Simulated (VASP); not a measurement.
# NaTe4 (P4/mmm) in VASP: a series of runs

The runs below take NaTe4 through relaxation of cell and atoms, single point, with PBE+D3(BJ).

Everything below comes from runs of VASP 6.6.1. Logs are shortened: lines on timing, memory, paths and dates and some standing lists are left out, and cuts for length are marked.

### 1 The structure

It takes space group P4/mmm (No. 123, tetragonal). The conventional cell has a = 6.272 Å, b = 6.272 Å, c = 3.446 Å, α = 90.00°, β = 90.00°, γ = 90.00°. Around Na (site symmetry 4/mmm) lie 8 Te at 2.81 Å. Around Te (site symmetry m2m) lie 2 Na at 2.81 Å and 4 Te at 3.14 Å.

The cell was built by a generator and needn't be a form met in nature.

### 2 Relaxation of cell and atoms, PBE+D3(BJ)

The input, INCAR:

```
SYSTEM = NaTe4
PREC     = Accurate       ! precision mode
ENCUT    = 600            ! plane-wave cutoff, eV
EDIFF    = 1E-6           ! SCF threshold, eV
ISMEAR   = 0              ! smearing method
SIGMA    = 0.1            ! smearing width, eV
LREAL    = .False.        ! projectors in reciprocal space
LASPH    = .True.         ! aspherical terms in the spheres
NELM     = 100            ! most SCF steps
ALGO     = Fast           ! electronic algorithm
ISIF     = 3              ! what is computed and relaxed
LWAVE    = .False.        ! write WAVECAR
LCHARG   = .False.        ! write CHGCAR
GGA      = PE             ! functional
IVDW     = 12             ! dispersion correction
IBRION   = 2              ! ionic algorithm
NSW      = 90             ! ionic steps
EDIFFG   = -0.04          ! ionic threshold
```

The input, KPOINTS:

```
regular mesh
0
Gamma
  4 4 6
  0 0 0
```

The input, POSCAR:

```
NaTe4
1.0
    6.2716740000      0.0000000000      0.0000000000
    0.0000000000      6.2716740000      0.0000000000
    0.0000000000      0.0000000000      3.4456506800
Na Te
1 4
Direct
    0.0000000000      0.0000000000      0.5000000000
    0.2500000000      0.7500000000      0.0000000000
    0.2500000000      0.2500000000      0.0000000000
    0.7500000000      0.7500000000      0.0000000000
    0.7500000000      0.2500000000      0.0000000000
```

Potentials or basis: VASP PAW PBE potentials, release 64 (Na_pv, Te).

Launch:

```bash
cat potpaw_PBE.64/Na_pv/POTCAR potpaw_PBE.64/Te/POTCAR > POTCAR
mpirun -np 1 vasp_std > vasp.out
```

OUTCAR:

```text
SYSTEM = NaTe4
   PREC = Accurate
   ENCUT = 600
   EDIFF = 1E-6
   ISMEAR = 0
   LREAL = .False.
   LASPH = .True.
   NELM = 100
   ISIF = 3
   GGA = PE
   IVDW = 12
   IBRION = 2
   NSW = 90
   EDIFFG = -0.04
 IVDW          = 12

 ion  position               nearest neighbor table
   1  0.000  0.000  0.500-   2 2.81   3 2.81   4 2.81   5 2.81   2 2.81   3 2.81   4 2.81   5 2.81

   2  0.250  0.750  0.000-   1 2.81   1 2.81   4 3.14   3 3.14   3 3.14   4 3.14
   3  0.250  0.250  0.000-   1 2.81   1 2.81   5 3.14   2 3.14   2 3.14   5 3.14
   4  0.750  0.750  0.000-   1 2.81   1 2.81   5 3.14   2 3.14   5 3.14   2 3.14
   5  0.750  0.250  0.000-   1 2.81   1 2.81   4 3.14   3 3.14   4 3.14   3 3.14

  LATTYP: Found a simple tetragonal cell.
 ALAT       =     6.2716740000
 C/A-ratio  =     0.5493988814

  Lattice vectors:

 A1 = (   6.2716740000,   0.0000000000,   0.0000000000)
 A2 = (   0.0000000000,   6.2716740000,   0.0000000000)
 A3 = (   0.0000000000,   0.0000000000,   3.4456506800)

Analysis of symmetry for initial positions (statically):
=====================================================================
 Subroutine PRICEL returns:
 Original cell was already a primitive cell.

 Routine SETGRP: Setting up the symmetry group for a
 simple tetragonal supercell.

 Subroutine GETGRP returns: Found 16 space group operations
 (whereof 16 operations were pure point group operations)
 out of a pool of 16 trial point group operations.

The static configuration has the point symmetry D_4h.

Analysis of symmetry for dynamics (positions and initial velocities):
=====================================================================
 Subroutine PRICEL returns:
 Original cell was already a primitive cell.

 Routine SETGRP: Setting up the symmetry group for a
 simple tetragonal supercell.

 Subroutine GETGRP returns: Found 16 space group operations
 (whereof 16 operations were pure point group operations)
 out of a pool of 16 trial point group operations.

The dynamic configuration has the point symmetry D_4h.

 Subroutine INISYM returns: Found 16 space group operations
 (whereof 16 operations are pure point group operations),
 and found     1 'primitive' translations

----------------------------------------------------------------------------------------

                                     Primitive cell

  volume of cell :     135.5309

  direct lattice vectors                    reciprocal lattice vectors
     6.271674000  0.000000000  0.000000000     0.159447063  0.000000000  0.000000000
     0.000000000  6.271674000  0.000000000     0.000000000  0.159447063  0.000000000
     0.000000000  0.000000000  3.445650680     0.000000000  0.000000000  0.290220946

  length of vectors
     6.271674000  6.271674000  3.445650680     0.159447063  0.159447063  0.290220946

  position of ions in fractional coordinates (direct lattice)
     0.000000000  0.000000000  0.500000000
     0.250000000  0.750000000  0.000000000
     0.250000000  0.250000000  0.000000000
     0.750000000  0.750000000  0.000000000
     0.750000000  0.250000000  0.000000000

  ion indices of the primitive-cell ions
   primitive index   ion index
                 1           1
                 2           2
                 3           3
                 4           4
                 5           5

----------------------------------------------------------------------------------------

 KPOINTS: regular mesh

Automatic generation of k-mesh.
 Grid dimensions read from file:
 generate k-points for:    4    4    6

 Generating k-lattice:

  Cartesian coordinates                     Fractional coordinates (reciprocal lattice)
     0.039861766  0.000000000  0.000000000     0.250000000  0.000000000  0.000000000
     0.000000000  0.039861766  0.000000000     0.000000000  0.250000000  0.000000000
     0.000000000  0.000000000  0.048370158     0.000000000  0.000000000  0.166666667

  Length of vectors
     0.039861766  0.039861766  0.048370158

  Shift w.r.t. Gamma in fractional coordinates (k-lattice)
     0.000000000  0.000000000  0.000000000

 Subroutine IBZKPT returns following result:
 ===========================================

 Found     24 irreducible k-points:

 Following reciprocal coordinates:
            Coordinates               Weight
  0.000000  0.000000  0.000000      1.000000
  0.250000  0.000000  0.000000      4.000000
  0.500000  0.000000  0.000000      2.000000
  0.250000  0.250000  0.000000      4.000000
  0.500000  0.250000  0.000000      4.000000
  0.500000  0.500000  0.000000      1.000000
[... 16 lines left out ...]
  0.500000  0.250000  0.500000      4.000000
  0.500000  0.500000  0.500000      1.000000
   k-points           NKPTS =     24   k-points in BZ     NKDIM =     24   number of bands    NBANDS=     19
   number of dos      NEDOS =    301   number of ions     NIONS =      5
   total plane-waves  NPLWV =  70000
   dimension x,y,z NGX =    50 NGY =   50 NGZ =   28
   dimension x,y,z NGXF=   100 NGYF=  100 NGZF=   56
   ions per type =               1   4
   NGX,Y,Z   is equivalent  to a cutoff of  13.25, 13.25, 13.51 a.u.
   NGXF,Y,Z  is equivalent  to a cutoff of  26.51, 26.51, 27.02 a.u.
 SYSTEM =  NaTe4
   PREC   = accura    normal or accurate (medium, high low for compatibility)
   ISTART =      0    job   : 0-new  1-cont  2-samecut
   ICHARG =      2    charge: 1-file 2-atom 10-const
   ISPIN  =      1    spin polarized calculation?
   LNONCOLLINEAR =      F non collinear calculations
   LSORBIT =      F    spin-orbit coupling
   LASPH  =      T    aspherical Exc in radial PAW
   ENCUT  =  600.0 eV  44.10 Ry    6.64 a.u.  12.53 12.53  6.88*2*pi/ulx,y,z
   NELM   =    100;   NELMIN=  2; NELMDL= -5     # of ELM steps
   EDIFF  = 0.1E-05   stopping-criterion for ELM
   LREAL  =      F    real-space projection
   EDIFFG = -.4E-01   stopping-criterion for IOM
   NSW    =     90    number of steps for IOM
   IBRION =      2    ionic relax: 0-MD 1-quasi-New 2-CG
   NFREE  =      1    steps in history (QN), initial steepest desc. (CG)
   ISIF   =      3    stress and relaxation
   ISYM   =      2    0-nonsym 1-usesym 2-fastsym
   POTIM  = 0.5000    time-step for ionic-motion
   TEBEG  =    0.0;   TEEND  =   0.0 temperature during run
   PSTRESS=    0.0 pullay stress
   NELECT =      31.0000    total number of electrons
   NUPDOWN=      -1.0000    fix difference up-down
   EMIN   =  10.00;   EMAX   =-10.00  energy-range for DOS
   EFERMI =   0.00;   METHOD = LEGACY
   ISMEAR =     0;   SIGMA  =   0.10  broadening in eV -4-tet -1-fermi 0-gaus
   EFERMI_NEDOS =   21; number of points for ismear=-14 and -15
   IALGO  =     68    algorithm
   IMIX   =      4    mixing-type and parameters
     AMIX     =   0.40;   BMIX     =  1.00
     AMIX_MAG =   1.60;   BMIX_MAG =  1.00
  volume/ion in A,a.u.               =      27.11       182.92
  Fermi-wavevector in a.u.,A,eV,Ry     =   1.001189  1.891973 13.638195  1.002379
  Thomas-Fermi vector in A             =   2.133595
   LORBIT       =      0    0 simple, 1 ext, 2 COOP (PROOUT), +10 PAW based schemes
   GGA     = PE    functional components
   LHFCALC =     F    Hartree Fock is set to
   AEXX    =    0.0000 exact exchange contribution
   IVDW    =    12    specifies the selected vdW correction
   LEPSILON=     F    determine dielectric tensor
   LRPA    =     F    only Hartree local field effects (RPA)
 conjugate gradient relaxation of ions
 non-spin polarized calculation
 RMM-DIIS sequential band-by-band and
 Gauss-broadening in eV      SIGMA  =   0.10
  energy-cutoff  :      600.00
  volume of cell :      135.53
 maximum number of plane-waves:      4550
   NGX = 25   NGY = 25   NGZ = 13

--------------------------------------- Ionic step        1  -------------------------------------------

 number of electron      30.9999989 magnetization

 Free energy of the ion-electron system (eV)
  ---------------------------------------------------
  ext. energy  EPLUGINS =         0.00000000
  ---------------------------------------------------
  free energy    TOTEN  =       -13.20921417 eV

  energy without entropy =      -13.20340705  energy(sigma->0) =      -13.20631061

------------------------ aborting loop because EDIFF is reached ----------------------------------------

 Edisp (eV)   -2.26141

 E8    (eV) :    -1.0410

  FORCE on cell =-STRESS in cart. coord.  units (eV):
  Direction    XX          YY          ZZ          XY          YZ          ZX
  --------------------------------------------------------------------------------------
  -------------------------------------------------------------------------------------
  Total       4.95763     4.95763     8.39878     0.00000    -0.00000     0.00000
  in kB      58.60665    58.60665    99.28610     0.00000    -0.00000     0.00000
  external pressure =       72.17 kB  Pullay stress =        0.00 kB
[... 106 lines left out ...]
  FREE ENERGIE OF THE ION-ELECTRON SYSTEM (eV)
  ---------------------------------------------------
  free  energy   TOTEN  =       -16.1035368119 eV

  energy  without entropy=      -16.0856258649  energy(sigma->0) =      -16.09458134

 E-fermi :   5.3447     XC(G=0):  -8.9069

 val. band max:        5.3399509392   @ k =   0.5000   0.2500   0.0000
 cond. band min:       5.3762486913   @ k =   0.5000   0.0000   0.1667
 fundamental gap:      0.0362977521
 Fermi energy:         5.3446941802

 k-point     1 :       0.0000    0.0000    0.0000
  band No.  band energies     occupation
      1     -18.5735      2.00000
      2     -18.5426      2.00000
      3     -18.5426      2.00000
      4      -8.0001      2.00000
      5      -5.8084      2.00000
      6      -5.8084      2.00000
[... 11 lines left out ...]
     18       7.6859      0.00000
     19       9.1680      0.00000
[... 489 lines left out ...]
      3     -18.5397      2.00000
      4      -6.6556      2.00000
      5      -5.8993      2.00000
      6      -5.8993      2.00000
[... 11 lines left out ...]
     18       4.7374      2.00000
     19       4.7416      2.00000

[... ionic steps 4 to 14 ...]

--------------------------------------- Ionic step       15  -------------------------------------------

 number of electron      30.9999999 magnetization

------------------------ aborting loop because EDIFF is reached ----------------------------------------

 Edisp (eV)   -1.73675

 E8    (eV) :    -0.7915
[... 75 lines left out ...]
  energy  without entropy=      -16.7361474145  energy(sigma->0) =      -16.73967073

--------------------------------------- Ionic step       17  -------------------------------------------

 number of electron      31.0000011 magnetization

 Free energy of the ion-electron system (eV)
  ---------------------------------------------------
  ext. energy  EPLUGINS =         0.00000000
  ---------------------------------------------------
  free energy    TOTEN  =       -15.02139345 eV

  energy without entropy =      -15.01412111  energy(sigma->0) =      -15.01775728

 E-fermi :   4.0929     XC(G=0):  -8.3665

 val. band max:        4.0413024427   @ k =   0.2500   0.0000   0.3333
 cond. band min:       4.2030120743   @ k =   0.5000   0.0000   0.0000
 fundamental gap:      0.1617096316
 Fermi energy:         4.0929400739

 k-point     1 :       0.0000    0.0000    0.0000
  band No.  band energies     occupation
      1     -19.6334      2.00000
      2     -19.6100      2.00000
      3     -19.6100      2.00000
      4      -8.7742      2.00000
      5      -6.5500      2.00000
      6      -6.5500      2.00000
[... 11 lines left out ...]
     18       6.8963      0.00000
     19       6.9906      0.00000
[... 540 lines left out ...]
  FREE ENERGIE OF THE ION-ELECTRON SYSTEM (eV)
  ---------------------------------------------------
  free  energy   TOTEN  =       -16.7439464678 eV

  energy  without entropy=      -16.7366741288  energy(sigma->0) =      -16.74031030

 reached required accuracy - stopping structural energy minimisation
```

Run time: 8.2 min. Hardware: 1 thread of Intel Xeon Platinum 8559C (Emerald Rapids), shared host; peak memory 0.33 GiB.

What came out:

```
Free energy                            : -16.7439 eV
Relaxed volume                         : 34.36 Å³/atom
Relaxed cell                           : a = 6.160 Å, b = 6.160 Å, c = 4.528 Å, α = 90.00°, β = 90.00°, γ = 90.00°
Space group after relaxing (to 0.05 Å) : P4/mmm (No. 123)
Energy gained by relaxing              : 254.7 meV/atom
Ionic steps                            : 17
Pressure after relaxing                : 0.1 GPa
Largest force after relaxing           : 0.009 eV/Å
Dispersion energy per atom             : -0.345 eV
```

Forces on the atoms (eV/Å):
```
Na   0.000  0.000  0.000
Te  -0.006  0.006  0.000
Te  -0.006 -0.006  0.000
Te   0.006  0.006  0.000
Te   0.006 -0.006  0.000
```

Step by step:
```csv
step,energy change (eV),largest force (eV/Å),pressure (GPa),volume (Å³)
1,0.0000,1.4862,7.22,135.53
2,-0.6289,0.4660,-2.04,160.87
3,-0.6329,0.5161,-1.53,158.45
4,-0.9165,0.0887,-0.45,157.02
5,-1.0480,0.5577,2.30,154.48
6,-1.0560,0.4235,1.65,155.02
7,-1.1701,0.4918,0.90,162.76
8,-1.1913,0.5397,0.65,167.32
9,-1.1695,0.6667,0.49,176.27
10,-1.1940,0.5666,0.57,169.66
11,-1.2394,0.1638,-1.00,174.72
12,-1.2399,0.1993,-0.87,174.20
13,-1.2714,0.0091,0.10,170.53
14,-1.2714,0.0071,0.12,170.56
15,-1.2714,0.0020,0.09,170.63
16,-1.2726,0.0038,0.07,171.22
17,-1.2733,0.0087,0.07,171.79
```

Final structure:
```
Na Te
1.0
     6.15983    0.00000    0.00000
     0.00000    6.15983    0.00000
     0.00000    0.00000    4.52751
Na Te
1 4
Direct
  0.00000 0.00000 0.50000
  0.25828 0.74172 0.00000
  0.25828 0.25828 0.00000
  0.74172 0.74172 0.00000
  0.74172 0.25828 0.00000
```

Levels at points of the mesh, in eV from the Fermi level:
```
           k point  band 12  band 13  band 14  band 15  band 16  band 17  band 18  band 19
(0.00, 0.00, 0.00)    -2.49    -0.61    -0.61     1.24     2.74     2.80     2.80     2.90
(0.50, 0.00, 0.00)    -1.79    -1.65    -0.49     0.11     0.18     0.21     3.43     3.67
(0.50, 0.50, 0.00)    -1.08    -1.03    -0.94    -0.94    -0.94    -0.93    -0.93    -0.83
(0.00, 0.00, 0.50)    -3.54    -1.87    -1.87     0.12     2.90     2.90     2.91     3.23
(0.50, 0.00, 0.50)    -2.23    -1.64    -1.11    -1.04    -0.36     0.31     3.54     3.77
(0.50, 0.50, 0.50)    -1.79    -1.55    -1.55    -1.36    -0.86    -0.75    -0.75    -0.68
```

Caveat: the volume moved by over 15 % at a fixed basis, so the end points are rough; the bands computed are all filled at some k points, so no gap is given. Spin-orbit coupling is left out, which matters for the levels of Te.

### 3 Single point, PBE+D3(BJ)

The input, INCAR:

```
PREC = Accurate ; ENCUT = 520
EDIFF = 1E-6 ; ISMEAR = 0
SIGMA = 0.1 ; LREAL = False
LASPH = True ; NELM = 80
ALGO = Normal ; ISIF = 2
LWAVE = False ; LCHARG = False
GGA = PE ; IVDW = 12
NBANDS = 24
```

The input, KPOINTS:

```
regular mesh
0
Gamma
  4 4 6
```

POSCAR is that of step 2.

Potentials or basis: VASP PAW PBE potentials, release 64 (Na_pv, Te).

Launch:

```bash
cat potpaw_PBE.64/Na_pv/POTCAR potpaw_PBE.64/Te/POTCAR > POTCAR
mpirun -np 1 vasp_std > vasp.out
```

Run time: 60 s. Hardware: 1 thread of Intel Xeon Platinum 8559C (Emerald Rapids), shared host; peak memory 0.27 GiB.

It converged, with:

* Free energy: -15.4705 eV
* Pressure: 7.2 GPa
* Largest force: 1.486 eV/Å
* Band gap on the k mesh: none (metal or under the smearing width)
* Dispersion energy per atom: -0.452 eV

Forces on the atoms (eV/Å):
```
Na   0.000  0.000  0.000
Te   1.051 -1.051  0.000
Te   1.051  1.051  0.000
Te  -1.051 -1.051  0.000
Te  -1.051  1.051  0.000
```

Stress tensor (GPa, compression positive):
```
5.87 0.00 0.00
0.00 5.87 0.00
0.00 0.00 9.93
```

Levels at points of the mesh, in eV from the Fermi level:
| k point | band 13 | band 14 | band 15 | band 16 | band 17 | band 18 |
| --- | --- | --- | --- | --- | --- | --- |
| (0.00, 0.00, 0.00) | 0.97 | 0.97 | 1.47 | 1.47 | 1.92 | 2.59 |
| (0.50, 0.00, 0.00) | -1.40 | 0.10 | 0.17 | 1.54 | 1.80 | 2.08 |
| (0.50, 0.50, 0.00) | -2.31 | -2.15 | -2.15 | 0.69 | 0.76 | 0.76 |
| (0.00, 0.00, 0.50) | -3.72 | -3.72 | -2.40 | 1.88 | 2.05 | 2.28 |
| (0.50, 0.00, 0.50) | -3.28 | -2.16 | -2.10 | -0.54 | -0.38 | 2.78 |
| (0.50, 0.50, 0.50) | -1.89 | -1.63 | -1.47 | -1.38 | -1.21 | -1.02 |

Caveat: pairwise dispersion overbinds metals, which lowers pressure and volume; forces of over 1 eV/Å show positions far from the minimum, so gaps and moduli don't describe the material at rest.

In VASP's log, the TOTEN of an electronic step leaves out the dispersion correction, which the final TOTEN includes.

A second look at the settings:

There is a warning in the output of one of the VASP runs behind these results (NaTe4, PBE+D3(BJ), 4×4×6 mesh):

```
Your highest band is occupied at some k-points! Unless you are
performing a calculation for an insulator or semiconductor, without
unoccupied bands, you have included TOO FEW BANDS!! Please increase
the parameter NBANDS in file INCAR to ensure that the highest band
is unoccupied at all k-points. It is always recommended to include
a few unoccupied bands to accelerate the convergence of
molecular-dynamics runs (even for insulators or semiconductors),
since the presence of unoccupied bands improves wavefunction
prediction and helps to suppress 'band-crossings'.
```

With 19 bands the highest one wasn't always empty. A run without an empty band can't tell whether further states should be occupied, and if they should, its results are off.

The run was repeated with this line in the INCAR, all else as before:

```
NBANDS = 27
```

The warning no longer appears.

|  | first run | second run |
| --- | --- | --- |
| energy per atom, σ → 0 (eV) | -3.3481 | -3.3481 |
| relaxed volume per atom (Å³) | 34.36 | 34.59 |
| relaxed length of the first cell vector (Å) | 6.160 | 6.161 |
| relaxed length of the third cell vector (Å) | 4.528 | 4.557 |

The relaxed cell differs a little between the runs, which may also reflect where each relaxation stopped.

Both runs used VASP 6.6.1, the later one in a build with local bug fixes that don't change this comparison. The second took 10 min on one core of an Intel Xeon 6975P-C, on a shared host.
